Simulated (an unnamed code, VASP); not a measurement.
# Nb2Al (Nb-Al-Nb stack, (111) layers): VASP beside the unnamed code, part 2 of 2

Aim: how closely do two programs agree when they are given the same cell, functional and k mesh? Of the first pair: The structure shown is the start of the unnamed-code relaxation below; VASP solves that cell, so the two are compared at the walk's first step.

VASP 6.6.1 and the unnamed code.

So far. Step 3 (VASP: single point, LDA, start cell, pair 1): The run ends at a pressure of -2.26 GPa, with forces up to 0.058 eV/Å.

### Step 6. VASP: single point, LDA, relaxed cell, pair 2

Level of this step: LDA; plane waves and PAW (Nb_sv, Al) (VASP).

The same cell, functional (in two slightly different forms), mesh and smearing now go to VASP, with its own data sets.

INCAR

```
SYSTEM = Nb2Al
PREC = Accurate
ENCUT = 400
EDIFF = 1E-06
NELM = 120
ISMEAR = 0
SIGMA = 0.1
LREAL = .FALSE.
ALGO = Normal
GGA = CA
NBANDS = 20
LASPH = .TRUE.
LORBIT = 11
LWAVE = .FALSE.
LCHARG = .FALSE.
ISIF = 2
LDIPOL = .TRUE.
IDIPOL = 3
DIPOL = 0.5 0.5 0.236
LVHAR = .TRUE.
GGA_COMPAT = .FALSE.
NELMDL = -8
KPAR = 2
```

POSCAR

```
Nb2Al
1.0
    2.7361942553      0.0000000000      0.0000000000
   -1.3680971276      2.3696137347      0.0000000000
    0.0000000000      0.0000000000     33.1530758754
Nb Al
2 1
Direct
    0.0000000000      0.0000000000      0.1645863622
    0.6666666667      0.3333333333      0.3082668976
    0.3333333333      0.6666666667      0.2364266299
```

KPOINTS

```
Automatic mesh
0
Gamma
12 12 1
0 0 0
```

PAW data sets: Nb_sv and Al (LDA family, release 64).

Launch:

```
> mpirun -np 2 vasp_std
```

Some long numbers in the logs are rounded to 6 decimals here.

The program printed:

```text
[... set-up lines as in an earlier step ...]
 entering main loop
       N       E                     dE             d eps       ncg     rms          rms(c)
DAV:   1     0.209376337519E+03    0.20938E+03   -0.13781E+04  1048   0.950E+02
DAV:   2    -0.196149257231E+01   -0.21134E+03   -0.20701E+03  1096   0.369E+02
DAV:   3    -0.239247020499E+02   -0.21963E+02   -0.21357E+02  1288   0.810E+01
DAV:   4    -0.259671746390E+02   -0.20425E+01   -0.19928E+01  1172   0.263E+01
[...]
DAV:  24    -0.243657138909E+02   -0.54041E-05   -0.30858E-07   548   0.388E-03    0.778E-04
DAV:  25    -0.243657156816E+02   -0.17907E-05   -0.86293E-08   520   0.281E-03    0.554E-04
DAV:  26    -0.243657158282E+02   -0.14662E-06   -0.30706E-08   504   0.167E-03
   1 F= -.24365716E+02 E0= -.24355676E+02  d E =-.200792E-01
```

From OUTCAR (step 6):

```text
  Total       -0.1552656     -0.1552656     -0.1513254     -0.0000000      0.0000000      0.0000000
  in kB       -1.1572774     -1.1572774     -1.1279092     -0.0000000      0.0000000      0.0000000
  external PRESSURE =      -1.1474880 kB  Pullay stress =       0.0000000 kB

 POSITION                                       TOTAL-FORCE (eV/Angst)
 -----------------------------------------------------------------------------------
      0.00000      0.00000      5.45654         0.000000     -0.000000     -0.009654
      1.36810      0.78987     10.22000        -0.000000      0.000000      0.009654
     -0.00000      1.57974      7.83827         0.000000      0.000000      0.000000
 -----------------------------------------------------------------------------------
    total drift:                               -0.000000      0.000000      0.000220

  FREE ENERGIE OF THE ION-ELECTRON SYSTEM (eV)
  ---------------------------------------------------
  free  energy   TOTEN  =       -24.3657158282 eV

  energy  without entropy=      -24.3456366447  energy(sigma->0) =      -24.35567624

[... 1 part as in an earlier step ...]

[... 2 further parts left out ...]
[key lines of the parts left out:]
E-fermi :  -1.8874
```

The run ends at a pressure of -0.11 GPa, with forces up to 0.0097 eV/Å.

### Step 7. Differences

The largest component of a force difference here is 9 meV/Å. Where the cell holds vacuum, a pressure given here is an average over it and none of the material.

### Step 8. The unnamed code: relaxation, LDA

This run makes the geometry at which the two programs are then compared.

The structure compared here is the end of the unnamed-code relaxation.

input.yaml

```yaml
crystal:
  lattice:
    - [2.7361942553, 0.0, 0.0]
    - [-1.3680971276, 2.3696137347, 0.0]
    - [0.0, 0.0, 33.1530758754]
  atoms:
    - { symbol: Nb, position: [0.0, 0.0, 0.1645863622] }
    - { symbol: Al, position: [0.3333333333, 0.6666666667, 0.2364266299] }
    - { symbol: Nb, position: [0.6666666667, 0.3333333333, 0.3082668976] }
  periodic: [true, true, false]
kpoints:
  mp_grid: { grid: [12, 12, 1] }
hamiltonian:
  xc: lda
  pseudopotentials: { kind: paw, paw: { folder: soft_1 }, xc_functional: pbe }
scf:
  occupations: { method: methfessel_paxton, width: 0.2 }
output:
  forces: true
  stress: true
  eigenvalues: true
relax:
  adjacent_minimum: "off"
  f_tol: 0.001
  max_steps: 60
  cell: { stress_2d_tol: 0.002 }
```

Launch:

```
> dft run input.yaml --threads 4 --pin off --max-ram 12288MiB --backend cpu --events-out ev --progress --plain --runs-dir out
```

The program printed:

```text
[...]
Crystal: 3 atoms, lattice volume = 214.955 Å³
Basis set: ecut = 420 eV, 4209 PW (Γ)
Bands: 19, of which v1, the nominal top of the filled ones, is band 15 counted from 1 (14 counted from 0)
Symmetry: 12 space group operations
[...]
k-points: 19 of 144
[...]
--- Relaxed structure (3 steps of the walk, 3 accepted, 1 SCFs on fresh bases) ---
[...]
cell:  # Å, volume = 214.8811 Å³
    - [2.735722, -2.886251863569728e-11, 0]
    - [-1.367861, 2.369204, 0]
    - [0, 0, 33.1530758754]
  atoms:
    - { symbol: Nb, position: [0, 0, 0.164589] }
    - { symbol: Al, position: [0.333333, 0.666667, 0.236427] }
    - { symbol: Nb, position: [0.666667, 0.333333, 0.308264] }
[key lines of the parts left out:]
SCF converged after 8 iterations
Free energy (F): -9395.774765 eV
Fermi energy:    -5.732149 eV
P = ½ c Tr σ = -0.0007 N/m
```

The job ended after 7.2 s (4 threads of Arm Neoverse V1, shared host; peak memory 0.5 GiB).

### Step 9. VASP: single point, LDA, relaxed cell, pair 3

The same cell, functional (in two slightly different forms), mesh and smearing now go to VASP, with its own data sets.

Edit INCAR of step 6 so:

```diff
@@ -5,4 +5,4 @@
 NELM = 120
-ISMEAR = 0
-SIGMA = 0.1
+ISMEAR = 1
+SIGMA = 0.2
 LREAL = .FALSE.
```

POSCAR

```
Nb2Al
1.0
    2.7357215805      0.0000000000      0.0000000000
   -1.3678607902      2.3692043864      0.0000000000
    0.0000000000      0.0000000000     33.1530758754
Nb Al
2 1
Direct
    0.0000000000      0.0000000000      0.1645891042
    0.6666666667      0.3333333333      0.3082641556
    0.3333333333      0.6666666667      0.2364266299
```

KPOINTS is that of step 6.

Launch:

```
> mpirun -np 2 vasp_std
```

The program printed:

```text
[... set-up lines as in an earlier step ...]
 entering main loop
       N       E                     dE             d eps       ncg     rms          rms(c)
DAV:   1     0.211106040555E+03    0.21111E+03   -0.13728E+04  1048   0.951E+02
DAV:   2    -0.196428581317E+01   -0.21307E+03   -0.20822E+03  1120   0.361E+02
DAV:   3    -0.238781891740E+02   -0.21914E+02   -0.21311E+02  1264   0.825E+01
DAV:   4    -0.259745113174E+02   -0.20963E+01   -0.20666E+01  1188   0.271E+01
[...]
DAV:  23    -0.243519551669E+02   -0.48278E-05   -0.21655E-07   536   0.346E-03    0.556E-04
DAV:  24    -0.243519593662E+02   -0.41993E-05   -0.24682E-07   568   0.443E-03    0.825E-04
DAV:  25    -0.243519602615E+02   -0.89526E-06   -0.59153E-08   504   0.263E-03
   1 F= -.24351960E+02 E0= -.24353532E+02  d E =0.471516E-02
```

Parts of OUTCAR (step 9):

```text
  Total       -0.1535204     -0.1535204     -0.1517204     -0.0000000      0.0000000      0.0000000
  in kB       -1.1446653     -1.1446653     -1.1312443     -0.0000000      0.0000000      0.0000000
  external PRESSURE =      -1.1401917 kB  Pullay stress =       0.0000000 kB

 POSITION                                       TOTAL-FORCE (eV/Angst)
 -----------------------------------------------------------------------------------
      0.00000      0.00000      5.45664         0.000000      0.000000     -0.009572
      1.36786      0.78973     10.21990        -0.000000      0.000000      0.009572
     -0.00000      1.57947      7.83827         0.000000      0.000000      0.000000
 -----------------------------------------------------------------------------------
    total drift:                               -0.000000      0.000000      0.000233

  FREE ENERGIE OF THE ION-ELECTRON SYSTEM (eV)
  ---------------------------------------------------
  free  energy   TOTEN  =       -24.3519602615 eV

  energy  without entropy=      -24.3566754227  energy(sigma->0) =      -24.35353198

[... 1 part as in an earlier step ...]

[... 2 further parts left out ...]
[key lines of the parts left out:]
E-fermi :  -1.8810
```

The run ends at a pressure of -0.11 GPa, with forces up to 0.0096 eV/Å.

### Step 10. Differences

The largest component of a force difference here is 10 meV/Å. Where the cell holds vacuum, a pressure given here is an average over it and none of the material.

### Step 11. What came out

```
r.m.s. force difference (single point, LDA, start cell, pair 1)   : 4.1 meV/Å
r.m.s. force difference (single point, LDA, relaxed cell, pair 2) : 4.5 meV/Å
r.m.s. force difference (single point, LDA, relaxed cell, pair 3) : 4.5 meV/Å
```

The r.m.s. force difference is 4.5 meV/Å (single point, LDA, relaxed cell, pair 3), within the 12 meV/Å picked in this series as the mark of a large difference. How closely two codes agree says nothing of how well the functional describes the real material.

[Lines on the potential files, build, host, timing and source positions are cut from VASP's logs without a mark.]

[Logs are printed without paths, hosts, clocks, repeated set-up lines and the standing remarks that a program may print on its own settings, such as how far it seeks lower states.]

[Hosts, paths, dates, database ids (printed as entryN), source tags and the programs' standing remarks are cut or masked in the printed files.]
